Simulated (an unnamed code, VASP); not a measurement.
# InTe: VASP beside the unnamed code, part 2 of 2

One calculation is typed for both programs; each brings its own data sets. How far apart do they land? The cell is taken from a series of runs on this material, whose earlier steps may have relaxed, scaled, displaced or heated it; both programs get it as it stands.

VASP 6.6.1 and the unnamed code.

So far: The starting structure; the unnamed code: zone-centre phonons, PBE; VASP: zone-centre phonons, PBE.

**3. VASP: zone-centre phonons, PBE (continued)**

Level of this step: PBE; plane waves and PAW (In_d, Te) (VASP).

Numbers of over 12 decimals in the logs are rounded to 6 here.

OUTCAR, selected parts (step 3):

```text
ion  position               nearest neighbor table
   1  0.332  0.664  0.360-   2 2.82   3 2.87   3 2.88   3 2.88
   2  0.332  0.664  0.278-   1 2.82   4 2.87   4 2.88   4 2.88
   3  0.668  0.336  0.400-   1 2.87   1 2.88   1 2.88
   4  0.668  0.336  0.237-   2 2.87   2 2.88   2 2.88

  LATTYP: Found a base centered orthorhombic cell.
 ALAT       =     4.3832393420
 B/A-ratio  =     1.6974097915
 C/A-ratio  =     7.8708930332

 Subroutine GETGRP returns: Found  4 space group operations
 (whereof  2 operations were pure point group operations)

The static configuration has the point symmetry C_1h.
 The point group associated with its full space group is C_2v.

 Found     25 irreducible k-points:

   k-points           NKPTS =     25   k-points in BZ     NKDIM =     25   number of bands    NBANDS=     25

   dimension x,y,z NGX =    32 NGY =   32 NGZ =  252
   dimension x,y,z NGXF=    64 NGYF=   64 NGZF=  504

   ENCUT  =  500.0 eV  36.75 Ry    6.06 a.u.   7.99  7.87 62.90*2*pi/ulx,y,z

   NELECT =      38.0000    total number of electrons

 k-points in reciprocal lattice and weights: Automatic mesh
   0.00000000  0.00000000  0.00000000       0.012
   0.11111111 -0.00000000  0.00000000       0.049
   0.22222222 -0.00000000  0.00000000       0.049
   0.33333333 -0.00000000  0.00000000       0.049
   0.44444444 -0.00000000  0.00000000       0.049
   0.00000000  0.11111111  0.00000000       0.025
   0.11111111  0.11111111  0.00000000       0.049
   0.22222222  0.11111111  0.00000000       0.049
   0.33333333  0.11111111  0.00000000       0.049
[...]
0.00000000  0.44444444  0.00000000       0.025
   0.11111111  0.44444444  0.00000000       0.025

 dipolmoment           0.000000      0.000000      0.000001 electrons x Angstroem

 average (electrostatic) potential at core
       1-103.7600       2-103.7600       3 -96.6075       4 -96.6075

  Total        0.2320086      0.8745650      0.0178712      0.0000000      0.0000000      0.0000000
  in kB        0.6607670      2.4907859      0.0508978      0.0000000      0.0000000      0.0000000
  external PRESSURE =       1.0674836 kB  Pullay stress =       0.0000000 kB

  energy-cutoff  :      500.00
  volume of cell :      562.56
      direct lattice vectors                 reciprocal lattice vectors
     4.383239342  0.000000000  0.000000000     0.228141774  0.134405831  0.000000000
    -2.191619671  3.720076689  0.000000000     0.000000000  0.268811663  0.000000000
     0.000000000  0.000000000 34.500008000     0.000000000  0.000000000  0.028985501

 POSITION                                       TOTAL-FORCE (eV/Angst)
 -----------------------------------------------------------------------------------
     -0.00000      2.47082     12.40966         0.000000     -0.000438     -0.010370
     -0.00000      2.47082      9.59034         0.000000     -0.000438      0.010370
      2.19162      1.24925     13.81608        -0.000000      0.000438      0.012215
      2.19162      1.24925      8.18392        -0.000000      0.000438     -0.012215
 -----------------------------------------------------------------------------------
    total drift:                                0.000001     -0.001837      0.000008

 Eigenvectors and eigenvalues of the dynamical matrix
 ----------------------------------------------------

   1 f  =    5.904408 THz    37.098491 2PiTHz  196.949859 cm-1    24.418659 meV
             X         Y         Z           dx          dy          dz
     -0.000000  2.470822 12.409658    -0.000000    0.009230    0.650089
     -0.000000  2.470822  9.590342    -0.000000    0.009230   -0.650089
      2.191620  1.249255 13.816083     0.000000   -0.008931   -0.277883
      2.191620  1.249255  8.183917     0.000000   -0.008931    0.277883

   2 f  =    4.381728 THz    27.531207 2PiTHz  146.158705 cm-1    18.121362 meV
             X         Y         Z           dx          dy          dz
     -0.000000  2.470822 12.409658     0.000000   -0.039411   -0.187730
     -0.000000  2.470822  9.590342     0.000000    0.039411   -0.187730
      2.191620  1.249255 13.816083    -0.000000    0.039978    0.679416
      2.191620  1.249255  8.183917    -0.000000   -0.039978    0.679416

   3 f  =    4.106872 THz    25.804239 2PiTHz  136.990510 cm-1    16.984651 meV
             X         Y         Z           dx          dy          dz
     -0.000000  2.470822 12.409658    -0.000000    0.513197   -0.014586
     -0.000000  2.470822  9.590342    -0.000000    0.513197    0.014586
      2.191620  1.249255 13.816083     0.000000   -0.486224   -0.001453
      2.191620  1.249255  8.183917     0.000000   -0.486224    0.001453

   4 f  =    4.091687 THz    25.708830 2PiTHz  136.484000 cm-1    16.921852 meV
             X         Y         Z           dx          dy          dz
     -0.000000  2.470822 12.409658    -0.512984   -0.000000    0.000000
     -0.000000  2.470822  9.590342    -0.512984   -0.000000   -0.000000
      2.191620  1.249255 13.816083     0.486670    0.000000    0.000000
      2.191620  1.249255  8.183917     0.486670    0.000000    0.000000

   5 f  =    3.981145 THz    25.014273 2PiTHz  132.796710 cm-1    16.464686 meV
             X         Y         Z           dx          dy          dz
     -0.000000  2.470822 12.409658    -0.000000   -0.506384    0.010457
     -0.000000  2.470822  9.590342     0.000000    0.506384    0.010457
      2.191620  1.249255 13.816083     0.000000    0.490310   -0.055335
      2.191620  1.249255  8.183917    -0.000000   -0.490310   -0.055335

   6 f  =    3.957256 THz    24.864171 2PiTHz  131.999840 cm-1    16.365887 meV
             X         Y         Z           dx          dy          dz
     -0.000000  2.470822 12.409658    -0.506120    0.000000    0.000000
     -0.000000  2.470822  9.590342     0.506120   -0.000000   -0.000000
      2.191620  1.249255 13.816083     0.493804   -0.000000    0.000000
      2.191620  1.249255  8.183917    -0.493804    0.000000   -0.000000

   7 f  =    2.416993 THz    15.186416 2PiTHz   80.622214 cm-1     9.995876 meV
             X         Y         Z           dx          dy          dz
     -0.000000  2.470822 12.409658    -0.000000   -0.004469   -0.277797
     -0.000000  2.470822  9.590342     0.000000   -0.004469    0.277797
      2.191620  1.249255 13.816083    -0.000000    0.005560   -0.650214
      2.191620  1.249255  8.183917     0.000000    0.005560    0.650214

   8 f  =    0.944427 THz     5.934012 2PiTHz   31.502708 cm-1     3.905836 meV
             X         Y         Z           dx          dy          dz
     -0.000000  2.470822 12.409658    -0.493804    0.000000   -0.000000
     -0.000000  2.470822  9.590342     0.493804   -0.000000   -0.000000
      2.191620  1.249255 13.816083    -0.506120    0.000000    0.000000
      2.191620  1.249255  8.183917     0.506120   -0.000000   -0.000000

   9 f  =    0.932846 THz     5.861243 2PiTHz   31.116384 cm-1     3.857938 meV
             X         Y         Z           dx          dy          dz
     -0.000000  2.470822 12.409658     0.000000    0.491954   -0.001611
     -0.000000  2.470822  9.590342    -0.000000   -0.491954   -0.001611
      2.191620  1.249255 13.816083     0.000000    0.507913   -0.001795
      2.191620  1.249255  8.183917    -0.000000   -0.507913   -0.001795

  10 f/i=    0.000221 THz     0.001387 2PiTHz    0.007366 cm-1     0.000913 meV
             X         Y         Z           dx          dy          dz
     -0.000000  2.470822 12.409658     0.486670   -0.000000   -0.000000
     -0.000000  2.470822  9.590342     0.486670   -0.000000    0.000000
      2.191620  1.249255 13.816083     0.512984   -0.000000   -0.000000
      2.191620  1.249255  8.183917     0.512984   -0.000000    0.000000

  11 f/i=    0.004261 THz     0.026773 2PiTHz    0.142131 cm-1     0.017622 meV
             X         Y         Z           dx          dy          dz
     -0.000000  2.470822 12.409658    -0.000000   -0.486337   -0.000502
     -0.000000  2.470822  9.590342    -0.000000   -0.486337    0.000502
      2.191620  1.249255 13.816083    -0.000000   -0.513299   -0.000832
      2.191620  1.249255  8.183917    -0.000000   -0.513299    0.000832

  12 f/i=    2.641043 THz    16.594160 2PiTHz   88.095701 cm-1    10.922470 meV
             X         Y         Z           dx          dy          dz
     -0.000000  2.470822 12.409658    -0.000000    0.001923   -0.681649
     -0.000000  2.470822  9.590342    -0.000000   -0.001923   -0.681649
      2.191620  1.249255 13.816083    -0.000000   -0.004689   -0.187960
      2.191620  1.249255  8.183917    -0.000000    0.004689   -0.187960

 ELASTIC MODULI CONTR FROM IONIC RELAXATION (kBar)
 Direction    XX          YY          ZZ          XY          YZ          ZX
 --------------------------------------------------------------------------------
 XX        -177.2886   -139.9684   -259.4764      0.0000      0.0000      0.0000
 YY        -139.9684   -177.5248   -258.5675      0.0000      0.0000      0.0000
 ZZ        -259.4764   -258.5675   -477.7792      0.0000      0.0000      0.0000
 XY           0.0000      0.0000      0.0000    -14.4568     -0.0000     -0.0000
 YZ          -0.0000      0.0000      0.0000     -0.0000    -40.4927      0.0000
 ZX           0.0000      0.0000      0.0000     -0.0000      0.0000    -81.0866
 --------------------------------------------------------------------------------

 vacuum level on the upper side and lower side of the slab         2.419         2.419
```

The gap is read on the k-mesh alone, so it is an upper bound where the band edges lie off the mesh. Energies printed during the response cycles are not total energies of the cell.

**4. Side by side**

Known differences besides the potentials themselves: fixed occupations in the unnamed code, narrow Gaussian smearing in VASP; the unnamed code cuts the interaction across the vacuum, VASP repeats the sheet with a dipole correction (LDIPOL); the data sets hold 58 valence electrons in the unnamed code (on its PAW soft_1 files) and 38 in VASP; the cutoff is 420 eV in the unnamed code and 500 eV in VASP. Total energies have different zeros and are not compared.

Compared:

| quantity | unnamed code | VASP | difference |
| --- | --- | --- | --- |
| frequency 1 of the sorted lists (cm⁻¹) | 0.0 | -88.1 | +88.1 |

That frequency is where the two lists differ most. Here are all the zone-centre modes by rising frequency (cm⁻¹; imaginary ones negative). Three are rigid translations and should lie at zero:

| program | modes |
| --- | --- |
| unnamed code | 0.0, 0.0, 0.0, 31.0, 31.5, 80.4, 131.8, 132.6, 136.3, 136.8, 156.0, 196.8 |
| VASP | -88.1, -0.1, 0.0, 31.1, 31.5, 80.6, 132.0, 132.8, 136.5, 137.0, 146.2, 196.9 |

Not compared: the zone-centre modes one by one (VASP has an acoustic mode far from zero). Where the cell holds vacuum, a pressure given here is an average over it and none of the material.

**5. Summary of results**

```json
{
  "difference in frequency 1 of the sorted lists (zone-centre phonons, PBE)": "88 cm⁻¹"
}
```

In words: The difference in frequency 1 of the sorted lists is 88 cm⁻¹ (zone-centre phonons, PBE). The data sets hold unlike numbers of valence electrons (58 in the unnamed code and 38 in VASP), so part of the differences may come from the potentials. What causes the difference of the zone-centre phonons, PBE pair stays open here. Such differences can come from data sets, numerical settings and the points named under the comparisons, not from the functional's error against experiment.

**A fault in the set-up: the dipole correction in a response run**

The input of VASP's phonon run of InTe at PBE combines linear response (IBRION = 8) with the dipole correction (LDIPOL). VASP doesn't warn of that, but in this version the combination can spoil the modes that move atoms along the normal. The modes show it: a free slab can be moved in any direction at no cost, so three of them must be zero, yet only two lie within 10 cm⁻¹ of zero.

The rerun leaves the dipole correction out. Changes to INCAR:

```diff
-LDIPOL = .TRUE.
-IDIPOL = 3
-DIPOL = 0.5 0.5 0.319
-LVHAR = .TRUE.
-KPAR = 2
+KPAR = 8
```

KPAR shares the k points among the ranks. The runs side by side:

| run | LDIPOL |
| --- | --- |
| first run | on |
| rerun | off |
| finite displacements | on |

The modes in cm⁻¹, with imaginary ones negative and each column sorted, so that a row need not be the same vibration throughout:

| no. | first run | rerun | finite displacements | unnamed code, unchanged |
| --- | --- | --- | --- | --- |
| 1 | -88.1 | -0.3 | -0.3 | 0.0 |
| 2 | -0.1 | -0.1 | -0.1 | 0.0 |
| 3 | 0.0 | 0.0 | 0.0 | 0.0 |
| 4 | 31.1 | 31.2 | 31.1 | 31.0 |
| 5 | 31.5 | 31.5 | 31.5 | 31.5 |
| 6 | 80.6 | 80.5 | 80.5 | 80.4 |
| 7 | 132.0 | 132.0 | 132.0 | 131.8 |
| 8 | 132.8 | 132.9 | 132.8 | 132.6 |
| 9 | 136.5 | 136.5 | 136.5 | 136.3 |
| 10 | 137.0 | 137.0 | 137.0 | 136.8 |
| 11 | 146.2 | 156.2 | 156.3 | 156.0 |
| 12 | 196.9 | 197.1 | 197.0 | 196.8 |

Finite displacements (IBRION = 6) are an independent check, and do work with the dipole correction. Row by row, the rerun and that check differ by at most 0.2 cm⁻¹. The first run was on 2 MPI ranks of Intel Xeon Platinum 8488C (Sapphire Rapids), shared host. The new runs used another build of VASP 6.6.1, on 8 MPI ranks of AMD EPYC (Zen 3) in a virtual machine, shared host.

Row by row, the first run and the rerun differ most at no. 1 (-88.1 against -0.3 cm⁻¹) and no. 11 (146.2 against 156.2 cm⁻¹). Row by row, the rerun and the unnamed code differ by at most 0.3 cm⁻¹. These values supersede the first ones. Other numbers and conclusions above still rest on the first settings, and may be off too.

[Lines on the potential files, build, host, timing and source positions are cut from VASP's logs without a mark.]

[Logs are printed without paths, hosts, clocks, repeated set-up lines and the standing remarks that a program may print on its own settings, such as how far it seeks lower states.]

[Hosts, paths, dates, database ids (printed as entryN), source tags and the programs' standing remarks are cut or masked in the printed files.]

[VASP runs that did not converge can be left out without a line of their own.]
